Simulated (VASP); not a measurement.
# MgB2 (P6/mmm) in VASP: further runs

Aim: see how the results for MgB2 move with the level of theory and the settings. Levels: PBEsol, LDA. Tasks: vibrations by perturbation theory, density of states.

Everything below comes from runs of VASP 6.6.1. Logs are shortened: lines on timing, memory, paths and dates and some standing lists are left out, and cuts for length are marked.

## (1) The cell of the first run

Symmetry: P6/mmm, No. 191, hexagonal system. The conventional cell has a = 3.085 Å, b = 3.085 Å, c = 3.523 Å, α = 90.00°, β = 90.00°, γ = 120.00°. Mg (site symmetry 6/mmm) has 12 B at 2.51 Å and 6 Mg at 3.08 to 3.09 Å within 3.3 Å. Within 2.4 Å of B (site symmetry -6m2) lie 3 B at 1.78 Å.

## (2) Vibrations by perturbation theory, PBEsol

INCAR reads:

```
ALGO     = Normal         # electronic algorithm
EDIFF    = 1E-8           # SCF threshold, eV
ENCUT    = 520            # plane-wave cutoff, eV
GGA      = PS             # functional
IBRION   = 8              # ionic algorithm
ISIF     = 2              # what is computed and relaxed
ISMEAR   = -1             # smearing method
LASPH    = True           # aspherical terms in the spheres
LCHARG   = False          # write CHGCAR
LREAL    = False          # projectors in reciprocal space
LWAVE    = False          # write WAVECAR
NELM     = 60             # most SCF steps
NSW      = 1              # ionic steps
PREC     = Accurate       # precision mode
SIGMA    = 0.05           # smearing width, eV
```

KPOINTS reads:

```
k-points
0
Gamma
  7 7 6
```

POSCAR reads:

```
MgB2
1.0
    3.0850000000      0.0000000000      0.0000000000
   -1.5425000000      2.6716883707      0.0000000000
    0.0000000000      0.0000000000      3.5230000000
Mg B
1 2
Direct
    0.0000000000      0.0000000000      0.0000000000
    0.6666666667      0.3333333333      0.5000000000
    0.3333333333      0.6666666667      0.5000000000
```

Potentials or basis: VASP PAW PBE potentials, release 64 (Mg, B).

Run with:

```bash
$ cat potpaw_PBE.64/Mg/POTCAR potpaw_PBE.64/B/POTCAR > POTCAR
$ mpirun -np 1 vasp_std > vasp.out
```

OUTCAR:

```text
EDIFF = 1E-8
   ENCUT = 520
   GGA = PS
   IBRION = 8
   ISIF = 2
   ISMEAR = -1
   LASPH = True
   LREAL = False
   NELM = 60
   NSW = 1
   PREC = Accurate

 ion  position               nearest neighbor table
   1  0.000  0.000  0.000-   2 2.51   3 2.51   2 2.51   3 2.51   2 2.51   2 2.51   3 2.51   3 2.51
                             2 2.51   2 2.51   3 2.51   3 2.51
   2  0.667  0.333  0.500-   3 1.78   3 1.78   3 1.78   1 2.51   1 2.51   1 2.51   1 2.51   1 2.51
                             1 2.51
   3  0.333  0.667  0.500-   2 1.78   2 1.78   2 1.78   1 2.51   1 2.51   1 2.51   1 2.51   1 2.51
                             1 2.51

  LATTYP: Found a hexagonal cell.
 ALAT       =     3.0850000000
 C/A-ratio  =     1.1419773096

  Lattice vectors:

 A1 = (   3.0850000000,   0.0000000000,   0.0000000000)
 A2 = (  -1.5425000000,   2.6716883707,   0.0000000000)
 A3 = (   0.0000000000,   0.0000000000,   3.5230000000)

Analysis of symmetry for initial positions (statically):
=====================================================================
 Subroutine PRICEL returns:
 Original cell was already a primitive cell.

 Routine SETGRP: Setting up the symmetry group for a
 hexagonal supercell.

 Subroutine GETGRP returns: Found 24 space group operations
 (whereof 24 operations were pure point group operations)
 out of a pool of 24 trial point group operations.

The static configuration has the point symmetry D_6h.

Analysis of symmetry for dynamics (positions and initial velocities):
=====================================================================
 Subroutine PRICEL returns:
 Original cell was already a primitive cell.

 Routine SETGRP: Setting up the symmetry group for a
 hexagonal supercell.

 Subroutine GETGRP returns: Found 24 space group operations
 (whereof 24 operations were pure point group operations)
 out of a pool of 24 trial point group operations.

The dynamic configuration has the point symmetry D_6h.

 Subroutine INISYM returns: Found 24 space group operations
 (whereof 24 operations are pure point group operations),
 and found     1 'primitive' translations

----------------------------------------------------------------------------------------

                                     Primitive cell

  volume of cell :      29.0371

  direct lattice vectors                    reciprocal lattice vectors
     3.085000000  0.000000000  0.000000000     0.324149109  0.187147575  0.000000000
    -1.542500000  2.671688371  0.000000000     0.000000000  0.374295150  0.000000000
     0.000000000  0.000000000  3.523000000     0.000000000  0.000000000  0.283848992

  length of vectors
     3.085000000  3.085000000  3.523000000     0.374295150  0.374295150  0.283848992

  position of ions in fractional coordinates (direct lattice)
     0.000000000  0.000000000  0.000000000
     0.666666667  0.333333333  0.500000000
     0.333333333  0.666666667  0.500000000

  ion indices of the primitive-cell ions
   primitive index   ion index
                 1           1
                 2           2
                 3           3

----------------------------------------------------------------------------------------

 KPOINTS: k-points

Automatic generation of k-mesh.
 Grid dimensions read from file:
 generate k-points for:    7    7    6

 Generating k-lattice:

[... 98 lines left out ...]

--------------------------------------- Ionic step        1  -------------------------------------------

 number of electron       8.0000000 magnetization

 Free energy of the ion-electron system (eV)
  ---------------------------------------------------
  ext. energy  EPLUGINS =         0.00000000
  ---------------------------------------------------
  free energy    TOTEN  =       -16.22582344 eV

  energy without entropy =      -16.21887397  energy(sigma->0) =      -16.22234870

 E-fermi :   5.0530     XC(G=0): -10.9947

 val. band max:        5.0341448398   @ k =   0.4286   0.0000   0.0000
 cond. band min:       5.0896483088   @ k =   0.1429  -0.0000   0.3333
 fundamental gap:      0.0555034690
 Fermi energy:         5.0530218760

 k-point     1 :       0.0000    0.0000    0.0000
  band No.  band energies     occupation
      1      -7.2127      2.00000
      2       2.2606      2.00000
      3       5.5561      0.00009
      4       5.5561      0.00009
      5       6.8339      0.00000
      6      11.4614      0.00000
      7      11.4614      0.00000
      8      13.3116      0.00000
[... 243 lines left out ...]
 k-point    24 :       0.2857    0.2857    0.3333
  band No.  band energies     occupation
      1      -2.5035      2.00000
      2      -0.6466      2.00000
      3       0.3280      2.00000
      4       2.9188      2.00000
      5       4.9374      1.81978
      6       9.8782      0.00000
      7      15.0437      0.00000
      8      15.5766      0.00000

 [... further k-points ...]
[... 5 lines left out ...]
  --------------------------------------------------------------------------------------
  -------------------------------------------------------------------------------------
  Total       -0.7096452     -0.7096452     -0.3412673      0.0000000      0.0000000      0.0000000
  in kB      -39.1559927    -39.1559927    -18.8300565      0.0000000      0.0000000      0.0000000
  external PRESSURE =     -32.3806806 kB  Pullay stress =       0.0000000 kB

 VOLUME and BASIS-vectors are now :
 -----------------------------------------------------------------------------
  energy-cutoff  :      520.00
  volume of cell :       29.04
      direct lattice vectors                 reciprocal lattice vectors
     3.085000000  0.000000000  0.000000000     0.324149109  0.187147575  0.000000000
    -1.542500000  2.671688371  0.000000000     0.000000000  0.374295150  0.000000000
     0.000000000  0.000000000  3.523000000     0.000000000  0.000000000  0.283848992

 POSITION                                       TOTAL-FORCE (eV/Angst)
 -----------------------------------------------------------------------------------
      0.00000      0.00000      0.00000        -0.000000      0.000000      0.000000
      1.54250      0.89056      1.76150         0.000000     -0.000000      0.000000
     -0.00000      1.78113      1.76150         0.000000      0.000000      0.000000
 -----------------------------------------------------------------------------------
    total drift:                                0.000000     -0.000000      0.000000

  FREE ENERGIE OF THE ION-ELECTRON SYSTEM (eV)
  ---------------------------------------------------
  free  energy   TOTEN  =       -16.2258234366 eV

  energy  without entropy=      -16.2188739701  energy(sigma->0) =      -16.22234870

[... ionic steps 2 to 3 ...]

--------------------------------------- Ionic step        4  -------------------------------------------

------------------------ aborting loop because EDIFF is reached ----------------------------------------
[... 11 lines left out ...]
[... ionic steps 8 to 8 ...]

--------------------------------------- Ionic step        9  -------------------------------------------

 Free energy of the ion-electron system (eV)
  ---------------------------------------------------
  ---------------------------------------------------
  free energy    TOTEN  =        -0.04152519 eV

  energy without entropy =       -0.04152519

------------------------ aborting loop because EDIFF is reached ----------------------------------------

 INTERNAL STRAIN TENSOR  FOR ION    2  DIRECTION 3   (eV/Angst):
 -----------------------------------------------------------------------------
     0.00278  0.00000 -0.00000
     0.00000  0.00278  0.00000
     0.00000  0.00000 -0.00767

 INTERNAL STRAIN TENSOR FOR ION    3 for displacements in x,y,z  (eV/Angst):
          X           Y           Z          XY          YZ          ZX
  --------------------------------------------------------------------------------
  x     0.00000     0.00000     0.00000    -4.21063     0.00000     0.00000
  y    -4.21063     4.21063     0.00000     0.00000     0.00000     0.00000
  z     0.00000     0.00000     0.00000     0.00000     0.00000     0.00000

 SECOND DERIVATIVES (NOT SYMMETRIZED)
 ------------------------------------
               1X          1Y          1Z          2X          2Y          2Z          3X          3Y          3Z
  1X    -4.577150    0.000000    0.000000    2.288575    0.000000    0.000000    2.288575    0.000000    0.000000
  1Y     0.000000   -4.577150    0.000000    0.000000    2.288575    0.000000    0.000000    2.288575    0.000000
  1Z     0.000000    0.000000   -6.674710    0.000000    0.000000    3.337355   -0.000000    0.000000    3.337355
  2X     2.285268   -0.000000    0.000000   -6.855302   -0.000000    0.000000    4.570034    0.000000    0.000000
  2Y    -0.000000    2.285268    0.000000   -0.000000   -6.855302    0.000000   -0.000000    4.570034    0.000000
  2Z     0.000000    0.000000    3.337400   -0.000000   -0.000000  -10.770664    0.000000    0.000000    7.433264
  3X     2.285268   -0.000000    0.000000    4.570034    0.000000    0.000000   -6.855302   -0.000000    0.000000
  3Y    -0.000000    2.285268    0.000000   -0.000000    4.570034    0.000000   -0.000000   -6.855302    0.000000
  3Z     0.000000    0.000000    3.337400    0.000000    0.000000    7.433264   -0.000000   -0.000000  -10.770664

 Eigenvectors and eigenvalues of the dynamical matrix
 ----------------------------------------------------

   1 f  =   20.286183 THz   127.461847 2PiTHz  676.674226 cm-1    83.896874 meV
             X         Y         Z           dx          dy          dz
      0.000000  0.000000  0.000000    -0.000000   -0.000000    0.000000
      1.542500  0.890563  1.761500    -0.000000   -0.000000   -0.707107
     -0.000000  1.781126  1.761500     0.000000    0.000000    0.707107
[... 43 lines left out ...]
   9 f/i=    0.003566 THz     0.022409 2PiTHz    0.118964 cm-1     0.014750 meV
             X         Y         Z           dx          dy          dz
      0.000000  0.000000  0.000000     0.007291   -0.727184   -0.000000
      1.542500  0.890563  1.761500     0.004866   -0.485337   -0.000000
     -0.000000  1.781126  1.761500     0.004866   -0.485337   -0.000000

--------------------------------------------------------------------------------------------------------

 ELASTIC MODULI CONTR FROM IONIC RELAXATION (kBar)
 Direction    XX          YY          ZZ          XY          YZ          ZX
 --------------------------------------------------------------------------------
 XX        -171.2426    171.2426      0.0000     -0.0000      0.0000      0.0000
 YY         171.2426   -171.2426      0.0000      0.0000      0.0000     -0.0000
 ZZ           0.0000      0.0000      0.0000      0.0000      0.0000      0.0000
 XY          -0.0000      0.0000      0.0000   -171.2426      0.0000      0.0000
 YZ           0.0000      0.0000      0.0000      0.0000      0.0000      0.0000
 ZX           0.0000     -0.0000      0.0000      0.0000      0.0000     -0.0000
 --------------------------------------------------------------------------------
```

It took 77 s on 1 thread of AMD EPYC 7R13 (Zen 3), shared host; peak memory 0.18 GiB.

Results:

| Property | Result |
| --- | --- |
| Highest phonon frequency at Γ, LO-TO splitting left out | 677 cm⁻¹ |

Phonon frequencies in cm⁻¹ (negative: imaginary):
```csv
q point,frequencies
"(0.000, 0.000, 0.000)",0 0 0 330 330 398 536 536 677
```

Caveat: the cell wasn't relaxed at this level first, which shifts response properties; the PAW data sets were made with another functional, which shifts forces and pressure a little.

## (3) Density of states, LDA

POSCAR is that of step 2.

INCAR.step1 reads:

```
SYSTEM = MgB2
  PREC = Accurate
  ENCUT = 520
  EDIFF = 1E-6
  ISMEAR = -1
  SIGMA = 0.05
  LREAL = .False.
  LASPH = .True.
  NELM = 120
  ALGO = Normal
  ISIF = 2
  LWAVE = .False.
  LCHARG = .True.
  NBANDS = 15
  GGA_COMPAT = .False.
  NEDOS = 2001
  LORBIT = 11
```

KPOINTS.step1 reads:

```
regular mesh
0
Gamma
  10 10 8
  0 0 0
```

INCAR.step2 reads:

```
SYSTEM = MgB2
  PREC = Accurate
  ENCUT = 520
  EDIFF = 1E-6
  ISMEAR = -5
  SIGMA = 0.05
  LREAL = .False.
  LASPH = .True.
  NELM = 120
  ALGO = Normal
  ISIF = 2
  LWAVE = .False.
  LCHARG = .False.
  LORBIT = 11
  NBANDS = 15
  NEDOS = 2001
  ICHARG = 11
  GGA_COMPAT = .False.
```

KPOINTS.step2 reads:

```
regular mesh
0
Gamma
  15 15 12
  0 0 0
```

Potentials or basis: VASP PAW LDA potentials, release 64 (Mg_sv, B).

Run with:

```bash
$ cat potpaw_LDA.64/Mg_sv/POTCAR potpaw_LDA.64/B/POTCAR > POTCAR
$ cp INCAR.step1 INCAR
$ cp KPOINTS.step1 KPOINTS
$ mpirun -np 1 vasp_std > vasp.out
$ cp INCAR.step2 INCAR
$ cp KPOINTS.step2 KPOINTS
$ mpirun -np 1 vasp_std > vasp.out
```

Wall time 29 s (1 thread of Intel Xeon Platinum 8488C (Sapphire Rapids), shared host); peak memory 0.19 GiB.

It converged, with:

| Property | Result |
| --- | --- |
| Valence electrons inside the program's atomic spheres | Mg 8.12; B 1.92 |

Levels at points of the mesh, in eV from the Fermi level:
| k point | band 5 | band 6 | band 7 | band 8 | band 9 | band 10 | band 11 | band 12 |
| --- | --- | --- | --- | --- | --- | --- | --- | --- |
| (0.00, 0.00, 0.00) | -12.23 | -2.88 | 0.41 | 0.41 | 1.70 | 6.32 | 6.32 | 8.26 |
| (0.00, 0.00, 0.50) | -10.92 | -7.37 | 0.78 | 0.78 | 6.66 | 6.66 | 7.93 | 9.89 |

Caveat: the cutoff is under 1.25 times the usual one of these potentials, so pressure, stress and relaxed cells hold a basis-set (Pulay) error; tetrahedron occupations give inexact forces and stress in metals.

Follow-up:

There is a fault in the input of one of the VASP runs behind these results (MgB2, LDA, 10×10×8 mesh, Mg_sv). ENCUT = 520 eV leaves little margin over the default cutoff (ENMAX) of the Mg_sv potential. An incomplete basis shows most in the stress, where it acts as a false pressure (Pulay stress), and so also in a relaxed cell. The usual choice for stresses is about 1.3 times the largest ENMAX.

So the calculation was run again with this line in the INCAR, and nothing else changed:

```
ENCUT = 650
```

|  | first run | second run |
| --- | --- | --- |
| pressure (GPa) | -8.55 | -7.57 |

With the change the pressure rises by 0.98 GPa. As far as this setting goes, the second run's values are the better ones. The other settings and the input cell are as before, and weren't tested.

Both runs used VASP 6.6.1, the later one in a build with local bug fixes that don't change this comparison. The second took 36 s on one core of an Intel Xeon 6975P-C, on a shared host.
